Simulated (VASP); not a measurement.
# MoSe2: GW quasiparticle gap, part 3 of 3

Aim: the quasiparticle gap of MoSe2, and what it costs to get it. The cell has space group P6_3/mmc. The start is a cell from a database of measured crystal structures.

VASP 6.6.1, plane waves and PAW; the level of theory is named at each step.

So far, quasiparticle gap on the mesh (eV): step 3 (evGW0) 1.35. Also gap on the k-mesh (eV): step 2 (empty bands) 0.880.

The database entry behind the starting cell has ideal inner coordinates that were not refined, so it need not match the best structure at ambient conditions.

### 4. QPGW0

This step: QPGW0 on PBE, no spin polarisation; plane waves and PAW (Mo_sv_GW, Se_GW) (VASP 6.6.1).

Here the orbitals are updated too, by diagonalising a Hermitian self-energy in the bands up to NBANDSGW.

INCAR

```
SYSTEM = MoSe2
PREC = Accurate
ENCUT = 370
ISMEAR = 0
SIGMA = 0.01
LREAL = .FALSE.
GGA = PE
NBANDS = 608
LASPH = .TRUE.
ALGO = QPGW0
NELMGW = 4
ENCUTGW = 170
NOMEGA = 48
PRECFOCK = Fast
NBANDSGW = 48
LWAVE = .FALSE.
LCHARG = .FALSE.
```

POSCAR

```
MoSe2
1.0
    3.2880000000      0.0000000000      0.0000000000
   -1.6440000000      2.8474915276      0.0000000000
    0.0000000000      0.0000000000     12.9000000000
Mo Se
2 4
Direct
    0.3333333333      0.6666666667      0.2500000000
    0.6666666667      0.3333333333      0.7500000000
    0.3333333333      0.6666666667      0.6250000000
    0.6666666667      0.3333333333      0.1250000000
    0.3333333333      0.6666666667      0.8750000000
    0.6666666667      0.3333333333      0.3750000000
```

KPOINTS

```
Automatic mesh
0
Gamma
6 6 1
0 0 0
```

PAW data sets: Mo_sv_GW and Se_GW (PBE family, release 64).

Command:

```bash
> mpirun -np 8 vasp_std
```

Output:

```text
[banner, memory and clock lines left out]
running    8 mpi-ranks, on    1 nodes
[...]
|                                                                             |
|           W    W    AA    RRRRR   N    N  II  N    N   GGGG   !!!           |
|           W    W   A  A   R    R  NN   N  II  NN   N  G    G  !!!           |
|           W    W  A    A  R    R  N N  N  II  N N  N  G       !!!           |
|           W WW W  AAAAAA  RRRRR   N  N N  II  N  N N  G  GGG   !            |
|           WW  WW  A    A  R   R   N   NN  II  N   NN  G    G                |
|           W    W  A    A  R    R  N    N  II  N    N   GGGG   !!!           |
|                                                                             |
|     For optimal performance we recommend to set                             |
|       NCORE = 2 up to number-of-cores-per-socket                            |
|     NCORE specifies how many cores store one orbital (NPAR=cpu/NCORE).      |
|     This setting can greatly improve the performance of VASP for DFT.       |
|     The default, NCORE=1 might be grossly inefficient on modern             |
|     multi-core architectures or massively parallel machines. Do your [...]  |
|     Unfortunately you need to use the default for GW and RPA                |
|     calculations (for HF NCORE is supported but not extensively tested      |
|     yet).                                                                   |
|                                                                             |

|                                                                             |
|           W    W    AA    RRRRR   N    N  II  N    N   GGGG   !!!           |
|           W    W   A  A   R    R  NN   N  II  NN   N  G    G  !!!           |
|           W    W  A    A  R    R  N N  N  II  N N  N  G       !!!           |
|           W WW W  AAAAAA  RRRRR   N  N N  II  N  N N  G  GGG   !            |
|           WW  WW  A    A  R   R   N   NN  II  N   NN  G    G                |
|           W    W  A    A  R    R  N    N  II  N    N   GGGG   !!!           |
|                                                                             |
|     The default for ENCUTGWSOFT is different in this version of VASP.       |
|     please manually set ENCUTGWSOFT =170 in the INCAR file.                 |
|                                                                             |

 LDA part: xc-table for (Slater+PW92), standard interpolation
 found WAVECAR, reading the header
 POSCAR, INCAR and KPOINTS ok, starting setup
[...]
reading WAVECAR
 the WAVECAR file was read successfully
 initial charge from wavefunction
 available memory per node:    105.91 GB, setting MAXMEM to    108447

 The Fermi energy was updated, please check that it is located mid-gap
[...]
total number of BLAS operations      13155.78 Gflops
NQ=   3    0.3333    0.0000    0.0000,
|.........|.........|.........|.........|.........|.........|.........|.........
 performed       7178000 updates of chi_q(r,r)
 total number of BLAS operations      21667.05 Gflops
NQ=   4    0.5000   -0.0000    0.0000,
|.........|.........|.........|.........|.........|.........|.........|.........
 performed       9259000 updates of chi_q(r,r)
 total number of BLAS operations      27543.21 Gflops
NQ=   5    0.1667    0.1667    0.0000,
|.........|.........|.........|.........|.........|.........|.........|.........
 performed      12099000 updates of chi_q(r,r)
 total number of BLAS operations      36194.12 Gflops
NQ=   6    0.3333    0.1667    0.0000,
|.........|.........|.........|.........|.........|.........|.........|.........
 performed      15289000 updates of chi_q(r,r)
 total number of BLAS operations      45444.85 Gflops
NQ=   7    0.3333    0.3333    0.0000,
|.........|.........|.........|.........|.........|.........|.........|.........
 performed      17078000 updates of chi_q(r,r)
 total number of BLAS operations      50195.67 Gflops
 resolving degeneracies of screened two electron integrals

 calculate QP shifts <psi_nk| G(iteration)W_0 |psi_nk>: iteration 1

 QP shifts <psi_nk| G(iteration)W_0 |psi_nk>: iteration 1
 NQ=           1  operations          24
 NQ=           2  operations           4
 NQ=           3  operations           4
 NQ=           4  operations           8
 NQ=           5  operations           4
 NQ=           6  operations           2
 NQ=           7  operations          12
 allocating   6 responsefunctions rank=   624
 shmem allocating  48 responsefunctions rank=   624
 response function shared by NCSHMEM nodes    1
 Doing            6  frequencies on each core in blocks of           48
NQ=   1    0.0000    0.0000    0.0000,
|.........|.........|.........|.........|.........|.........|.........|.........
 performed       1498000 updates of chi_q(r,r)
 total number of BLAS operations       4532.89 Gflops
NQ=   2    0.1667    0.0000    0.0000,
|.........|.........|.........|.........|.........|.........|.........|.........
 performed       4338000 updates of chi_q(r,r)
 total number of BLAS operations      13155.78 Gflops
NQ=   3    0.3333    0.0000    0.0000,
|.........|.........|.........|.........|.........|.........|.........|.........
 performed       7178000 updates of chi_q(r,r)
 total number of BLAS operations      21667.05 Gflops
NQ=   4    0.5000   -0.0000    0.0000,
|.........|.........|.........|.........|.........|.........|.........|.........
 performed       9259000 updates of chi_q(r,r)
 total number of BLAS operations      27543.21 Gflops
NQ=   5    0.1667    0.1667    0.0000,
|.........|.........|.........|.........|.........|.........|.........|.........
 performed      12099000 updates of chi_q(r,r)
 total number of BLAS operations      36194.12 Gflops
NQ=   6    0.3333    0.1667    0.0000,
|.........|.........|.........|.........|.........|.........|.........|.........
 performed      15289000 updates of chi_q(r,r)
 total number of BLAS operations      45444.85 Gflops
NQ=   7    0.3333    0.3333    0.0000,
|.........|.........|.........|.........|.........|.........|.........|.........
 performed      17078000 updates of chi_q(r,r)
 total number of BLAS operations      50195.67 Gflops
 resolving degeneracies of screened two electron integrals

 QP shifts <psi_nk| G(iteration)W_0 |psi_nk>: iteration 2
[key lines of the parts left out:]
E-fermi :   6.9901
```

Run time: 34 min. Hardware: 8 MPI ranks of AMD EPYC 7R43, shared host.

The run was cut off at its time limit.

More ranks or a longer limit would be the way on.

### 5. Outcome

- evGW0 on PBE, 608 bands, ENCUTGW 170 eV, NOMEGA 48, mesh 6×6×1: 0.880 → 1.350 eV

What this shows: evGW0 gives a quasiparticle gap of 1.350 eV on the mesh, 0.47 eV over the PBE gap on the same mesh. In evGW0 the first pass, which is the one-shot result, gives 1.293 eV and pass 4 gives 1.350 eV; the last pass changed the gap by +1 meV, so the loop is converged. Bands, response cutoff and mesh weren't tested for convergence, and band edges off the mesh aren't seen. The QPGW0 run ended without a result (timeout). Spin-orbit coupling is left out; with Mo and Se in the cell it can split or shift band edges, by an amount that depends on which atoms form them and isn't tested here. VASP warned that the automatic setting of its frequency mesh failed, and advised more k points, in all GW runs. Those values are in doubt. Not tabulated here, as repeats of values shown or as unfit to read for their mesh, reference level or band range: eps2 curves (empty bands); eps1 curves and static values (empty bands).

### Going back to the frequency grid

The run discussed here is shown in an earlier part, not in this one.

One thing was left open. The log of the evGW0 run says:

```text
 -----------------------------------------------------------------------------
|                                                                             |
|           W    W    AA    RRRRR   N    N  II  N    N   GGGG   !!!           |
|           W    W   A  A   R    R  NN   N  II  NN   N  G    G  !!!           |
|           W    W  A    A  R    R  N N  N  II  N N  N  G       !!!           |
|           W WW W  AAAAAA  RRRRR   N  N N  II  N  N N  G  GGG   !            |
|           WW  WW  A    A  R   R   N   NN  II  N   NN  G    G                |
|           W    W  A    A  R    R  N    N  II  N    N   GGGG   !!!           |
|                                                                             |
|     Automatic setting of frequency mesh for GW failed. Frequency mesh       |
|     properly not suitable for determining QP energies. Consider             |
|     increasing number of kpoints.                                           |
|                                                                             |
 -----------------------------------------------------------------------------
```

With NOMEGA = 48 and the range left to VASP, the grid reaches 238 eV, and near 10 eV its points lie 0.78 eV apart. Its first step, 0.91 eV, is too large beside a starting gap of 0.88 eV. The warning suggests more k points, but the grid itself can be refined on the same mesh. A coarse grid also brings a wide broadening, because the default CSHIFT goes as OMEGAMAX/NOMEGA, and that shifts the quasiparticle levels.

The cure is more frequencies, with the end of the grid's dense part (OMEGAMAX) set by hand. CSHIFT is fixed as well, or the broadening would change with every grid. After a fresh ground state and empty bands, the GW step runs with these changes:

```diff
-NOMEGA = 48
+NOMEGA = 384
+MAXMEM = 1400
+OMEGAMAX = 30
+CSHIFT = 0.2
```

MAXMEM only caps each rank's memory. Started by `mpirun -np 32 vasp_std`, it gives these band edges in OUTCAR:

```text
 k-point   1 :       0.0000    0.0000    0.0000
  band No. old QP-enery  QP-energies   sigma(KS)   T+V_ion+V_H  V^pw_x(r,r')   Z            occupation Imag(sigma)
    ...
     26       6.4020       6.4007     -16.0856      22.4858     -16.3927       0.7373       2.0000       0.0046
    ...
 k-point   5 :       0.1667    0.1667    0.0000
  band No. old QP-enery  QP-energies   sigma(KS)   T+V_ion+V_H  V^pw_x(r,r')   Z            occupation Imag(sigma)
    ...
     27       7.6109       7.6105     -14.2484      21.8588     -10.3437       0.7472       0.0000      -0.0504
```

All runs of the test:

| run | NOMEGA | OMEGAMAX (eV) | CSHIFT (eV) | spacing near 10 eV (eV) | grid warning | gap (eV) | wall time |
| --- | --- | --- | --- | --- | --- | --- | --- |
| first run | 48 | default | default | 0.78 | yes | 1.350 | 32 min |
| the same again | 48 | default | default | 0.78 | yes | 1.351 | 21 min |
| test | 192 | 30 | 0.4 | 0.30 | no | 1.223 | 30 min |
| test | 192 | 30 | 0.2 | 0.30 | no | 1.212 | 30 min |
| rerun | 384 | 30 | 0.2 | 0.15 | no | 1.210 | 41 min |

Doubling the grid from 192 to 384 points moves the gap by 2 meV, and the warning is gone. Halving the broadening from 0.4 to 0.2 eV moves it by 12 meV. So the frequency integration is now good to about 0.02 eV. Differences are taken before rounding. The first run was on 8 MPI ranks of AMD EPYC 7R43 (Zen 3), shared host. The new runs used another build of VASP 6.6.1, on 32 MPI ranks of AMD EPYC (Zen 3) in a virtual machine, shared host.

The quasiparticle gap on this mesh is 1.21 eV, not 1.35 eV: the first grid put it 0.14 eV (12 %) too high. The GW correction to the starting gap is +0.33 eV in place of +0.47 eV. Anything else that rests on VASP's first quasiparticle levels still carries the first grid's error. The reruns keep the bands, response cutoff and k mesh of the first, so they say nothing about convergence in those.

[Lines on the potential files, build, host, timing and source positions are cut from VASP's logs without a mark.]

[Logs are printed without paths, hosts, clocks, repeated set-up lines and the standing remarks that a program may print on its own settings, such as how far it seeks lower states.]

[Hosts, paths, dates, database ids (printed as entryN), source tags and the programs' standing remarks are cut or masked in the printed files.]

[Pressures printed for these runs are not shown converged in the cutoff: they can be off by several GPa and have the wrong sign.]

[In band tables of VASP the shares of atoms and orbitals are scaled to a sum of 1 inside the atoms' spheres.]
